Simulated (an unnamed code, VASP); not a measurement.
# W (W(100) film of 4 layers): VASP beside the unnamed code

Wanted: the spread between two codes on one cell, functional and k mesh. The cell is taken from a series of runs on this material, whose earlier steps may have relaxed, scaled, displaced or heated it; both programs get it as it stands.

Method: plane waves, with VASP 6.6.1 beside it; PBEsol, in the unnamed code.

### Step 1. Set-up

The cell holds 4 atoms: 4 W. Cell: a = 3.077 Å, b = 3.077 Å, c = 33.280 Å, α = 90.0°, β = 90.0°, γ = 90.0°. It derives from W. Vacuum lies along c.

### Step 2. VASP: zone-centre phonons, PBEsol

Second derivatives magnify differences that forces hide, and they need a tight electronic threshold.

Lines of VASP's logs that name or quote its potential files are left out.

File INCAR:

```
SYSTEM = W
PREC = Accurate
ENCUT = 600
EDIFF = 1E-08
NELM = 120
ISMEAR = 1
SIGMA = 0.2
LREAL = .FALSE.
ALGO = Normal
GGA = PS
NBANDS = 18
LASPH = .TRUE.
LORBIT = 11
LWAVE = .FALSE.
LCHARG = .FALSE.
ISIF = 2
LDIPOL = .TRUE.
IDIPOL = 3
DIPOL = 0.5 0.5 0.236
LVHAR = .TRUE.
IBRION = 8
GGA_COMPAT = .FALSE.
NELMDL = -8
KPAR = 2
```

File POSCAR:

```
W
1.0
    3.0769732436      0.0000000000      0.0000000000
    0.0000000000      3.0769732436      0.0000000000
    0.0000000000      0.0000000000     33.2799998984
W
4
Direct
    0.0000000000      0.0000000000      0.1675064206
    0.5000000000      0.5000000000      0.2106867909
    0.0000000000      0.0000000000      0.2622699413
    0.5000000000      0.5000000000      0.3054503116
```

File KPOINTS:

```
Automatic mesh
0
Gamma
6 6 1
0 0 0
```

Potentials, in the order of the species: W (PBE family, release 64).

Started as:

```
$ mpirun -np 2 vasp_std
```

Numbers of over 12 decimals in the logs are rounded to 6 here.

Log:

```text
[banner, memory and clock lines left out]
running    2 mpi-ranks, on    1 nodes
 distrk:  each k-point on    1 cores,    2 groups
 distr:  one band on    1 cores,    1 groups

 POSCAR found type information on POSCAR W
 POSCAR found :  1 types and       4 ions
|                                                                             |
|               ----> ADVICE to this user running VASP <----                  |
|                                                                             |
|     You enforced a specific xc type in the INCAR file but a different       |
|     [... a line on the potential file left out ...]
|     I HOPE YOU KNOW WHAT YOU ARE DOING!                                     |
|                                                                             |

 LDA part: xc-table for (Slater+PW92), standard interpolation
 POSCAR, INCAR and KPOINTS ok, starting setup
 FFT: planning ... GRIDC
 FFT: planning ... GRID_SOFT
 FFT: planning ... GRID
 WAVECAR not read
 entering main loop
       N       E                     dE             d eps       ncg     rms          rms(c)
DAV:   1     0.146499105882E+03    0.14650E+03   -0.84388E+03   360   0.108E+03
DAV:   2    -0.331541296254E+02   -0.17965E+03   -0.17186E+03   572   0.199E+02
DAV:   3    -0.537676193227E+02   -0.20613E+02   -0.20137E+02   454   0.759E+01
DAV:   4    -0.546639102491E+02   -0.89629E+00   -0.87368E+00   582   0.158E+01
DAV:   5    -0.546906050127E+02   -0.26695E-01   -0.26598E-01   576   0.241E+00
DAV:   6    -0.546910142148E+02   -0.40920E-03   -0.40878E-03   608   0.312E-01
DAV:   7    -0.546910276020E+02   -0.13387E-04   -0.13391E-04   574   0.439E-02
DAV:   8    -0.546910281207E+02   -0.51868E-06   -0.51899E-06   608   0.662E-03    0.396E+01
DAV:   9    -0.522343724057E+02    0.24567E+01   -0.26806E+01   544   0.211E+01    0.213E+01
DAV:  10    -0.595924425687E+02   -0.73581E+01   -0.91865E+01   578   0.450E+01    0.183E+01
DAV:  11    -0.501033893878E+02    0.94891E+01   -0.70203E+01   558   0.327E+01    0.194E+00
DAV:  12    -0.502427938360E+02   -0.13940E+00   -0.17340E+00   500   0.759E+00    0.194E+00
DAV:  13    -0.502342228505E+02    0.85710E-02   -0.79863E-02   598   0.144E+00    0.151E+00
DAV:  14    -0.502299732138E+02    0.42496E-02   -0.83460E-03   602   0.466E-01    0.107E+00
[...]
DAV:  24    -0.502266055763E+02   -0.17913E-04   -0.23676E-06   548   0.768E-03    0.352E-03
DAV:  25    -0.502266099638E+02   -0.43875E-05   -0.29169E-07   574   0.252E-03    0.114E-03
DAV:  26    -0.502266140640E+02   -0.41002E-05   -0.11118E-07   326   0.880E-04    0.115E-03
DAV:  27    -0.502266147348E+02   -0.67076E-06   -0.20851E-08   328   0.555E-04    0.345E-04
DAV:  28    -0.502266151621E+02   -0.42728E-06   -0.95362E-09   254   0.408E-04    0.323E-04
DAV:  29    -0.502266152961E+02   -0.13397E-06   -0.42890E-09   270   0.324E-04    0.116E-04
DAV:  30    -0.502266153097E+02   -0.13594E-07   -0.50049E-10   242   0.133E-04    0.707E-05
DAV:  31    -0.502266153098E+02   -0.10164E-09   -0.10895E-10   204   0.136E-04
   1 F= -.50226615E+02 E0= -.50232033E+02  d E =0.162534E-01
 Linear response reoptimize wavefunctions to high precision
DAV:   1    -0.502266153232E+02   -0.13470E-07    0.20341E-10   240   0.926E-05
DAV:   2    -0.502266153232E+02   -0.16371E-10    0.36308E-10   204   0.375E-05
 Linear response DOF=           4
 Linear response progress:
  Degree of freedom:   1/  4
       N       E                     dE             d eps       ncg     rms          rms(c)
RMM:   1    -0.118115091941E+00   -0.11812E+00   -0.89194E-02   984   0.169E+00
RMM:   2    -0.118909322260E+00   -0.79423E-03   -0.20913E-03   891   0.296E-01    0.168E-01
RMM:   3    -0.118401914660E+00    0.50741E-03   -0.55427E-04   972   0.105E-01    0.983E-02
RMM:   4    -0.118483213975E+00   -0.81299E-04   -0.53040E-04   955   0.114E-01    0.722E-02
RMM:   5    -0.118277170192E+00    0.20604E-03   -0.24982E-04   965   0.517E-02    0.155E-02
RMM:   6    -0.118272430924E+00    0.47393E-05   -0.10098E-05  1033   0.146E-02    0.428E-03
RMM:   7    -0.118267736875E+00    0.46940E-05   -0.13010E-05  1057   0.691E-03    0.223E-03
RMM:   8    -0.118267456422E+00    0.28045E-06   -0.97120E-07  1056   0.313E-03    0.753E-04
RMM:   9    -0.118266592418E+00    0.86400E-06    0.23360E-06  1116   0.114E-03    0.392E-04
RMM:  10    -0.118266339057E+00    0.25336E-06   -0.10510E-06  1086   0.530E-04    0.179E-04
RMM:  11    -0.118265891965E+00    0.44709E-06   -0.98620E-07  1105   0.333E-04    0.832E-05
RMM:  12    -0.118265728560E+00    0.16340E-06   -0.45566E-07  1115   0.218E-04    0.165E-05
RMM:  13    -0.118265698189E+00    0.30371E-07    0.32533E-08  1236   0.155E-04    0.897E-06
RMM:  14    -0.118265685646E+00    0.12543E-07   -0.23635E-08  1086   0.138E-04    0.309E-06
RMM:  15    -0.118265686688E+00   -0.10419E-08    0.62287E-08  1235   0.128E-04    0.120E-06
 first order change of Fermi-energy  -0.57811E-02
 force on displaced ion       1 direction 1 :  -2.971   0.000  -0.225
 Linear response progress:
  Degree of freedom:   2/  4
       N       E                     dE             d eps       ncg     rms          rms(c)
RMM:   1    -0.193050855060E+00   -0.19305E+00    0.17533E-03   990   0.277E+00
RMM:   2    -0.189817297714E+00    0.32336E-02   -0.24160E-02   577   0.105E+00    0.925E-01
RMM:   3    -0.137763743230E+01   -0.11878E+01   -0.20108E+00   906   0.402E+00    0.530E+00
RMM:   4    -0.148430713869E+00    0.12292E+01   -0.14413E+00   793   0.341E+00    0.300E-01
RMM:   5    -0.147180018744E+00    0.12507E-02   -0.77476E-03   624   0.394E-01    0.185E-01
RMM:   6    -0.147354098711E+00   -0.17408E-03   -0.27205E-03   618   0.211E-01    0.762E-02
RMM:   7    -0.147435393692E+00   -0.81295E-04   -0.44505E-04   600   0.998E-02    0.373E-02
RMM:   8    -0.147470989641E+00   -0.35596E-04   -0.12329E-04   618   0.441E-02    0.122E-02
RMM:   9    -0.147511672856E+00   -0.40683E-04   -0.56167E-05   662   0.206E-02    0.132E-02
RMM:  10    -0.147530930691E+00   -0.19258E-04   -0.12727E-05   587   0.148E-02    0.444E-03
RMM:  11    -0.147547816117E+00   -0.16885E-04    0.19485E-06   661   0.491E-03    0.224E-03
RMM:  12    -0.147570005251E+00   -0.22189E-04   -0.18233E-06   654   0.253E-03    0.127E-03
RMM:  13    -0.147595281877E+00   -0.25277E-04    0.19835E-06   647   0.243E-03    0.738E-04
RMM:  14    -0.147604900118E+00   -0.96182E-05    0.25758E-06   686   0.137E-03    0.280E-04
RMM:  15    -0.147606190438E+00   -0.12903E-05   -0.15857E-07   675   0.666E-04    0.206E-04
RMM:  16    -0.147606826538E+00   -0.63610E-06   -0.39239E-07   674   0.692E-04    0.918E-05
RMM:  17    -0.147606678120E+00    0.14842E-06    0.44824E-07   714   0.409E-04    0.865E-05
RMM:  18    -0.147605743865E+00    0.93426E-06    0.12947E-07   694   0.290E-04    0.383E-05
RMM:  19    -0.147605384026E+00    0.35984E-06    0.10495E-07   702   0.259E-04    0.319E-05
RMM:  20    -0.147604968304E+00    0.41572E-06    0.66586E-08   688   0.193E-04    0.173E-05
RMM:  21    -0.147604832466E+00    0.13584E-06   -0.10098E-07   717   0.132E-04    0.866E-06
RMM:  22    -0.147604723758E+00    0.10871E-06   -0.72077E-09   703   0.120E-04    0.443E-06
RMM:  23    -0.147604661635E+00    0.62123E-07    0.41841E-08   734   0.116E-04    0.239E-06
RMM:  24    -0.147604662834E+00   -0.11988E-08   -0.24883E-08   716   0.113E-04    0.115E-06
 first order change of Fermi-energy  -0.22407E+00
 force on displaced ion       1 direction 3 :   0.000   0.000 -12.319
 Linear response progress:
  Degree of freedom:   3/  4
       N       E                     dE             d eps       ncg     rms          rms(c)
RMM:   1    -0.114648092183E+00   -0.11465E+00   -0.82364E-02  1088   0.176E+00
RMM:   2    -0.115136670280E+00   -0.48858E-03   -0.31308E-03   916   0.360E-01    0.191E-01
RMM:   3    -0.114778514836E+00    0.35816E-03   -0.69698E-04   995   0.114E-01    0.111E-01
RMM:   4    -0.115218962036E+00   -0.44045E-03   -0.64207E-04   975   0.124E-01    0.851E-02
RMM:   5    -0.114922754733E+00    0.29621E-03   -0.29571E-04   970   0.589E-02    0.169E-02
RMM:   6    -0.114929978867E+00   -0.72241E-05   -0.11623E-05  1052   0.170E-02    0.462E-03
RMM:   7    -0.114931827126E+00   -0.18483E-05   -0.79330E-06  1056   0.688E-03    0.248E-03
RMM:   8    -0.114931669606E+00    0.15752E-06   -0.19946E-06  1075   0.314E-03    0.112E-03
RMM:   9    -0.114931608769E+00    0.60837E-07   -0.19152E-06  1088   0.141E-03    0.444E-04
RMM:  10    -0.114931490795E+00    0.11797E-06    0.13006E-06  1129   0.564E-04    0.200E-04
RMM:  11    -0.114931269271E+00    0.22152E-06   -0.59316E-07  1148   0.323E-04    0.828E-05
RMM:  12    -0.114931148256E+00    0.12102E-06   -0.11116E-06  1150   0.185E-04    0.161E-05
RMM:  13    -0.114931120243E+00    0.28013E-07    0.19377E-07  1247   0.125E-04    0.630E-06
RMM:  14    -0.114931127926E+00   -0.76832E-08    0.72152E-08  1163   0.105E-04    0.244E-06
 first order change of Fermi-energy   0.44128E-02
 force on displaced ion       2 direction 1 :  -7.530   0.000  -0.249
 Linear response progress:
  Degree of freedom:   4/  4
       N       E                     dE             d eps       ncg     rms          rms(c)
RMM:   1    -0.179213485567E+00   -0.17921E+00   -0.76766E-02   906   0.246E+00
RMM:   2    -0.182689787282E+00   -0.34763E-02   -0.17109E-02   572   0.875E-01    0.813E-01
RMM:   3    -0.117713847293E+01   -0.99445E+00   -0.17621E+00   912   0.374E+00    0.487E+00
RMM:   4    -0.151851918000E+00    0.10253E+01   -0.12377E+00   831   0.311E+00    0.295E-01
RMM:   5    -0.146436278196E+00    0.54156E-02   -0.84932E-03   623   0.380E-01    0.158E-01
RMM:   6    -0.146505441643E+00   -0.69163E-04   -0.33846E-03   630   0.211E-01    0.121E-01
RMM:   7    -0.146821441366E+00   -0.31600E-03   -0.81248E-04   591   0.131E-01    0.506E-02
RMM:   8    -0.146766576948E+00    0.54864E-04   -0.29730E-04   590   0.595E-02    0.154E-02
RMM:   9    -0.146745689049E+00    0.20888E-04   -0.54793E-05   649   0.200E-02    0.508E-03
RMM:  10    -0.146776506611E+00   -0.30818E-04   -0.71956E-06   645   0.739E-03    0.483E-03
RMM:  11    -0.146801935420E+00   -0.25429E-04   -0.22828E-07   626   0.501E-03    0.245E-03
RMM:  12    -0.146821850197E+00   -0.19915E-04   -0.84358E-06   688   0.300E-03    0.969E-04
RMM:  13    -0.146834190868E+00   -0.12341E-04    0.30016E-07   657   0.181E-03    0.539E-04
RMM:  14    -0.146835643059E+00   -0.14522E-05   -0.38611E-06   673   0.146E-03    0.419E-04
RMM:  15    -0.146837732614E+00   -0.20896E-05   -0.14408E-06   649   0.996E-04    0.180E-04
RMM:  16    -0.146837272566E+00    0.46005E-06   -0.44924E-08   701   0.518E-04    0.114E-04
RMM:  17    -0.146836777835E+00    0.49473E-06   -0.59436E-07   695   0.431E-04    0.581E-05
RMM:  18    -0.146836007252E+00    0.77058E-06    0.41528E-07   719   0.250E-04    0.721E-05
RMM:  19    -0.146834891730E+00    0.11155E-05   -0.11989E-07   691   0.239E-04    0.482E-05
RMM:  20    -0.146834336405E+00    0.55533E-06    0.10980E-07   690   0.143E-04    0.183E-05
RMM:  21    -0.146834148756E+00    0.18765E-06    0.14416E-07   709   0.927E-05    0.113E-05
RMM:  22    -0.146834070848E+00    0.77907E-07   -0.84712E-08   713   0.757E-05    0.412E-06
RMM:  23    -0.146834002662E+00    0.68187E-07    0.74324E-09   723   0.719E-05    0.160E-06
RMM:  24    -0.146833994723E+00    0.79389E-08   -0.79757E-09   739   0.666E-05    0.150E-06
 first order change of Fermi-energy   0.47170E+00
 force on displaced ion       2 direction 3 :  -0.000  -0.000 -17.443
 Linear response finished
```

### Going back: the dipole correction in a response run

The input of VASP's phonon run in step 2 combines linear response (IBRION = 8) with the dipole correction (LDIPOL). VASP doesn't warn of that, but in this version the combination can spoil the modes that move atoms along the normal.

The rerun leaves the dipole correction out. Changes to INCAR:

```diff
-LDIPOL = .TRUE.
-IDIPOL = 3
-DIPOL = 0.5 0.5 0.236
-LVHAR = .TRUE.
```

VASP rounds the bands to 20 for these ranks. The runs of the test:

| run | LDIPOL |
| --- | --- |
| first run | on |
| rerun | off |
| finite displacements | on |

The modes in cm⁻¹, with imaginary ones negative and each column sorted, so that a row need not be the same vibration throughout:

| no. | first run | rerun | finite displacements |
| --- | --- | --- | --- |
| 1 | -8.4 | 0.0 | -0.1 |
| 2 | 0.0 | 0.0 | -0.1 |
| 3 | 0.0 | 0.0 | 0.0 |
| 4 | 62.5 | 62.5 | 51.8 |
| 5 | 62.5 | 62.5 | 51.8 |
| 6 | 84.0 | 83.9 | 83.8 |
| 7 | 84.0 | 83.9 | 83.8 |
| 8 | 121.2 | 121.0 | 121.0 |
| 9 | 141.8 | 141.8 | 123.4 |
| 10 | 141.8 | 141.8 | 123.4 |
| 11 | 188.4 | 188.5 | 186.7 |
| 12 | 194.7 | 194.5 | 188.3 |

Finite displacements (IBRION = 6) are an independent check, and do work with the dipole correction. Row by row, the rerun and that check differ most at no. 4 (62.5 against 51.8 cm⁻¹), no. 9 (141.8 against 123.4 cm⁻¹) and no. 10 (141.8 against 123.4 cm⁻¹). Where the two methods differ, the frequency stays in doubt. The first run was on 2 MPI ranks of AMD EPYC 7R43 (Zen 3), shared host. The new runs used another build of VASP 6.6.1, on 8 MPI ranks of AMD EPYC (Zen 3) in a virtual machine, shared host.

Row by row, the first run and the rerun differ most at no. 1 (-8.4 against 0.0 cm⁻¹). These values supersede the first ones. Other numbers and conclusions above still rest on the first settings, and may be off too.

(Continued in part 2 of 2.)

[Lines on the potential files, build, host, timing and source positions are cut from VASP's logs without a mark.]

[Logs are printed without paths, hosts, clocks, repeated set-up lines and the standing remarks that a program may print on its own settings, such as how far it seeks lower states.]

[Hosts, paths, dates, database ids (printed as entryN), source tags and the programs' standing remarks are cut or masked in the printed files.]

[VASP runs that did not converge can be left out without a line of their own.]
